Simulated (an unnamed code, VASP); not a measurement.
# Cross-check of WS2 between VASP and the unnamed code, part 3 of 3

Wanted: the spread between two codes on one cell, functional and k mesh. The cell is taken from a series of runs on this material, whose earlier steps may have relaxed, scaled, displaced or heated it; both programs get it as it stands.

VASP 6.6.1 and the unnamed code.

So far: VASP: zone-centre phonons, PBEsol, pair 1; the unnamed code: zone-centre phonons, PBEsol, pair 1; Comparison; the unnamed code: zone-centre phonons, PBEsol, pair 2; VASP: zone-centre phonons, PBEsol, pair 2; Differences.

## 8. VASP: zone-centre phonons, PBEsol, pair 3

Level of this step: PBEsol, no spin polarisation; plane waves and PAW (W, S) (VASP).

Second derivatives magnify differences that forces hide, and they need a tight electronic threshold.

INCAR

```
SYSTEM = WS2
PREC = Accurate
ENCUT = 600
EDIFF = 1E-08
NELM = 120
ISMEAR = 0
SIGMA = 0.01
LREAL = .FALSE.
ALGO = Normal
GGA = PS
NBANDS = 15
LASPH = .TRUE.
LORBIT = 11
LWAVE = .FALSE.
LCHARG = .FALSE.
ISIF = 2
LDIPOL = .TRUE.
IDIPOL = 3
DIPOL = 0.5 0.5 0.333
LVHAR = .TRUE.
IBRION = 8
GGA_COMPAT = .FALSE.
EFERMI = MIDGAP
NELMDL = -8
KPAR = 2
```

POSCAR

```
WS2
1.0
    3.3031390406      0.0000000000      0.0000000000
   -1.6515695203      2.7243831631      0.0000000000
    0.0000000000      0.0000000000     30.0000000000
W S
1 2
Direct
    0.3312880557      0.6625761114      0.3333333333
    0.6676893054      0.3353786108      0.3846174879
    0.6676893054      0.3353786108      0.2820491788
```

KPOINTS

```
Automatic mesh
0
Gamma
12 12 1
0 0 0
```

Potentials, in the order of the species: W and S (PBE family, release 64).

Launch:

```sh
mpirun -np 2 vasp_std
```

Numbers of over 12 decimals in the logs are rounded to 6 here.

Output:

```text
[... set-up lines as in an earlier step ...]
 entering main loop
       N       E                     dE             d eps       ncg     rms          rms(c)
DAV:   1     0.145103538215E+03    0.14510E+03   -0.60374E+03  1290   0.941E+02
DAV:   2    -0.664527760262E+01   -0.15175E+03   -0.14052E+03  2211   0.164E+02
DAV:   3    -0.262135528361E+02   -0.19568E+02   -0.19406E+02  1836   0.749E+01
DAV:   4    -0.266378759086E+02   -0.42432E+00   -0.42191E+00  1691   0.138E+01
[...]
DAV:  28    -0.252135638429E+02   -0.12777E-06   -0.20679E-10  1240   0.936E-05    0.225E-05
DAV:  29    -0.252135638650E+02   -0.22101E-07    0.71898E-10  1380   0.462E-05    0.155E-05
DAV:  30    -0.252135638748E+02   -0.97639E-08    0.82178E-10  1142   0.239E-05
   1 F= -.25213564E+02 E0= -.25213564E+02  d E =0.000000E+00
 Linear response reoptimize wavefunctions to high precision
DAV:   1    -0.252135638769E+02   -0.21100E-08    0.85810E-10  1296   0.136E-05
DAV:   2    -0.252135638769E+02    0.00000E+00    0.87066E-10  1352   0.597E-06
 Linear response DOF=           6
 Linear response progress:
[...]
RMM:  10    -0.927956551363E-01    0.49180E-06    0.60535E-09  2369   0.810E-05    0.877E-05
RMM:  11    -0.927954268037E-01    0.22833E-06   -0.94006E-08  2328   0.649E-05    0.178E-05
RMM:  12    -0.927954282477E-01   -0.14440E-08   -0.21819E-08  2498   0.391E-05    0.862E-06
 first order change of Fermi-energy   0.13264E-01
 force on displaced ion       2 direction 2 :  -0.000 -10.553  -0.834
 Linear response progress:
  Degree of freedom:   6/  6
       N       E                     dE             d eps       ncg     rms          rms(c)
RMM:   1    -0.185091427615E+00   -0.18509E+00   -0.78088E-02  3633   0.246E+00
RMM:   2    -0.150372401830E+00    0.34719E-01   -0.13383E-02  2174   0.794E-01    0.378E-01
RMM:   3    -0.145995248172E+00    0.43772E-02   -0.13020E-02  2310   0.422E-01    0.277E-01
RMM:   4    -0.145442789373E+00    0.55246E-03   -0.88731E-04  2111   0.151E-01    0.163E-01
[...]
RMM:  24    -0.146119071727E+00   -0.23154E-07   -0.68887E-09  2055   0.301E-05    0.528E-07
RMM:  25    -0.146119096525E+00   -0.24798E-07   -0.49686E-09  2193   0.302E-05    0.125E-07
RMM:  26    -0.146119101707E+00   -0.51811E-08   -0.77075E-09  2020   0.298E-05    0.553E-08
 first order change of Fermi-energy   0.52391E+00
 force on displaced ion       2 direction 3 :   0.000  -0.839 -19.907
 Linear response finished
```

Hardware: 2 MPI ranks of AMD EPYC 7R43 (Zen 3), shared host.

OUTCAR, selected parts (step 8):

```text
  Total       -3.7308605     -1.0861676     -0.1111725      0.0000000      0.0000000      0.0000000
  in kB      -22.1413094     -6.4460123     -0.6597686      0.0000000      0.0000000      0.0000000
  external PRESSURE =      -9.7490301 kB  Pullay stress =       0.0000000 kB

 POSITION                                       TOTAL-FORCE (eV/Angst)
 -----------------------------------------------------------------------------------
      0.00000      1.80511     10.00000         0.000000     -0.003304      0.000000
      1.65157      0.91370     11.53852        -0.000000      0.001652     -0.033626
      1.65157      0.91370      8.46148        -0.000000      0.001652      0.033626
 -----------------------------------------------------------------------------------
    total drift:                               -0.000000      0.000488     -0.000001

[... 1 part as in an earlier step ...]

[... 1 further part left out ...]
```

## 9. The unnamed code: zone-centre phonons, PBEsol, pair 3

The same cell, functional and mesh now go to the unnamed code, which takes its cutoff from its data sets.

The cell is taken from a series of runs on this material, whose earlier steps may have relaxed, scaled, displaced or heated it; both programs get it as it stands.

input.yaml

```yaml
crystal:
  lattice:
    - [3.3031390406, 0.0, 0.0]
    - [-1.6515695203, 2.7243831631, 0.0]
    - [0.0, 0.0, 30.0]
  atoms:
    - { symbol: W, position: [0.3312880557, 0.6625761114, 0.3333333333] }
    - { symbol: S, position: [0.6676893054, 0.3353786108, 0.3846174879] }
    - { symbol: S, position: [0.6676893054, 0.3353786108, 0.2820491788] }
  periodic: [true, true, false]
kpoints:
  mp_grid: { grid: [12, 12, 1] }
hamiltonian:
  xc: pbesol
  pseudopotentials: { kind: paw, paw: { folder: soft_1 }, xc_functional: pbe }
scf:
  occupations: { method: fixed }
output:
  eigenvalues: true
phonons:
  method: dfpt
```

Launch:

```sh
dft run input.yaml --threads 4 --pin off --max-ram 16384MiB --backend cpu --events-out ev --progress --plain --runs-dir out
```

Output:

```text
[...]
Crystal: 3 atoms, lattice volume = 269.970 Å³
Basis set: ecut = 420 eV, 5313 PW (Γ), exchange–correlation on 48×48×432 points (8 copies of the dense FFT grid, shifted against one another)
Bands: 17, of which v1, the nominal top of the filled ones, is band 13 counted from 1 (12 counted from 0)
Symmetry: 4 space group operations
k-points: 43 of 144 (irreducible under 2 space group operations, time reversal used)
[...]
k-point 2: bands = [... 9 lower, -8.6704, -8.3854, -7.0568, -5.9879, -3.3398, -3.1937, -3.1150, -2.3665]
  k-point 42: bands = [... 9 lower, -9.2460, -9.1738, -7.6471, -6.3052, -3.6055, -2.9288, -2.2642, -0.7570]
[...]
ASR residual: 7.269e-5 → 0.000e0 eV/Å²; symmetrization residual: 8.121e-6 eV/Å²
  ASR residual per site (eV/Å²): 7.27e-5 2.06e-5 2.06e-5
  Γ frequencies (cm⁻¹): 0.00 0.00 0.00 284.36 290.93 337.99 349.52 413.32 425.46
[...]
[key lines of the parts left out:]
SCF converged after 11 iterations
Free energy (F): -12029.979318 eV
Fermi energy:    -5.658308 eV
```

Wall time 38 s (4 threads of Arm Neoverse V2, shared host); peak memory 1 GiB.

## 10. Side by side

What differs besides the data sets and the points named for the pairs above, as far as they apply: the data sets hold 26 valence electrons in the unnamed code (on its PAW soft_1 files) and 18 in VASP. Total energies have different zeros and are not compared.

Both answers:

```
                              quantity  unnamed  VASP  difference
frequency 9 of the sorted lists (cm⁻¹)   425.5  455.7       -30.2
```

That frequency is where the two lists differ most. Here are all the zone-centre modes by rising frequency (cm⁻¹; imaginary ones negative). Three are rigid translations and should lie at zero:

```
program                                                       modes
 unnamed    0.0, 0.0, 0.0, 284.4, 290.9, 338.0, 349.5, 413.3, 425.5
   VASP  -28.7, -0.1, 0.0, 286.3, 293.1, 340.0, 351.5, 417.7, 455.7
```

Not compared: the zone-centre modes one by one (VASP has an acoustic mode far from zero). Where the cell holds vacuum, a pressure given here is an average over it and none of the material.

## 11. What came out

| Quantity | Value |
| --- | --- |
| difference in frequency 9 of the sorted lists (zone-centre phonons, PBEsol, pair 1) | -30 cm⁻¹ |
| difference in frequency 9 of the sorted lists (zone-centre phonons, PBEsol, pair 2) | -30 cm⁻¹ |
| difference in frequency 9 of the sorted lists (zone-centre phonons, PBEsol, pair 3) | -30 cm⁻¹ |

In words: The difference in frequency 9 of the sorted lists is -30 cm⁻¹ (zone-centre phonons, PBEsol, pair 1). The data sets hold unlike numbers of valence electrons (26 in the unnamed code and 18 in VASP), so part of the differences may come from the potentials. What causes the difference of the zone-centre phonons, PBEsol, pair 1 pair stays open here. What causes the difference of the zone-centre phonons, PBEsol, pair 2 pair stays open here. What causes the difference of the zone-centre phonons, PBEsol, pair 3 pair stays open here. Such differences can come from data sets, numerical settings and the points named under the comparisons, not from the functional's error against experiment.

## A fault in the set-up: the dipole correction in a response run

Steps 2 and 6, named below, aren't in this part.

The input of VASP's phonon run in step 2 combines linear response (IBRION = 8) with the dipole correction (LDIPOL). VASP doesn't warn of that, but in this version the combination can spoil the modes that move atoms along the normal. The modes show it: a free slab can be moved in any direction at no cost, so three of them must be zero, yet only two lie within 10 cm⁻¹ of zero.

The rerun leaves the dipole correction out. Changes to INCAR:

```diff
-LDIPOL = .TRUE.
-IDIPOL = 3
-DIPOL = 0.5 0.5 0.333
-LVHAR = .TRUE.
-KPAR = 2
+KPAR = 8
```

KPAR shares the k points among the ranks. The runs side by side:

| run | LDIPOL |
| --- | --- |
| first run | on |
| rerun | off |
| finite displacements | on |

The modes in cm⁻¹, with imaginary ones negative and each column sorted, so that a row need not be the same vibration throughout:

| no. | first run | rerun | finite displacements |
| --- | --- | --- | --- |
| 1 | -28.7 | 0.0 | 0.0 |
| 2 | 0.0 | 0.0 | 0.0 |
| 3 | 0.0 | 0.0 | 0.0 |
| 4 | 287.6 | 287.4 | 287.4 |
| 5 | 295.1 | 295.1 | 295.1 |
| 6 | 343.4 | 343.4 | 343.3 |
| 7 | 353.8 | 353.8 | 353.8 |
| 8 | 418.0 | 417.4 | 417.4 |
| 9 | 458.4 | 430.0 | 430.0 |

Finite displacements (IBRION = 6) are an independent check, and do work with the dipole correction. Row by row, the rerun and that check differ by at most 0.1 cm⁻¹. The first run was on 2 MPI ranks of AMD EPYC 7R43 (Zen 3), shared host. The new runs used another build of VASP 6.6.1, on 8 MPI ranks of AMD EPYC (Zen 3) in a virtual machine, shared host.

Other runs of this study shared this setting, and were rerun too (modes are numbered from the lowest):

| run | quantity | first | rerun |
| --- | --- | --- | --- |
| PBEsol phonon run, first cell vector 3.209 Å (step 6) | mode 1 (cm⁻¹) | -28.6 | 0.0 |
|  | mode 9 (cm⁻¹) | 458.3 | 429.8 |
| PBEsol phonon run, first cell vector 3.303 Å (step 8) | mode 1 (cm⁻¹) | -28.7 | -0.1 |
|  | mode 9 (cm⁻¹) | 455.7 | 427.5 |

Row by row, the first run and the rerun differ most at no. 1 (-28.7 against 0.0 cm⁻¹) and no. 9 (458.4 against 430.0 cm⁻¹). These values supersede the first ones. Other numbers and conclusions above still rest on the first settings, and may be off too.

[Lines on the potential files, build, host, timing and source positions are cut from VASP's logs without a mark.]

[Logs are printed without paths, hosts, clocks, repeated set-up lines and the standing remarks that a program may print on its own settings, such as how far it seeks lower states.]

[Hosts, paths, dates, database ids (printed as entryN), source tags and the programs' standing remarks are cut or masked in the printed files.]

[VASP runs that did not converge can be left out without a line of their own.]
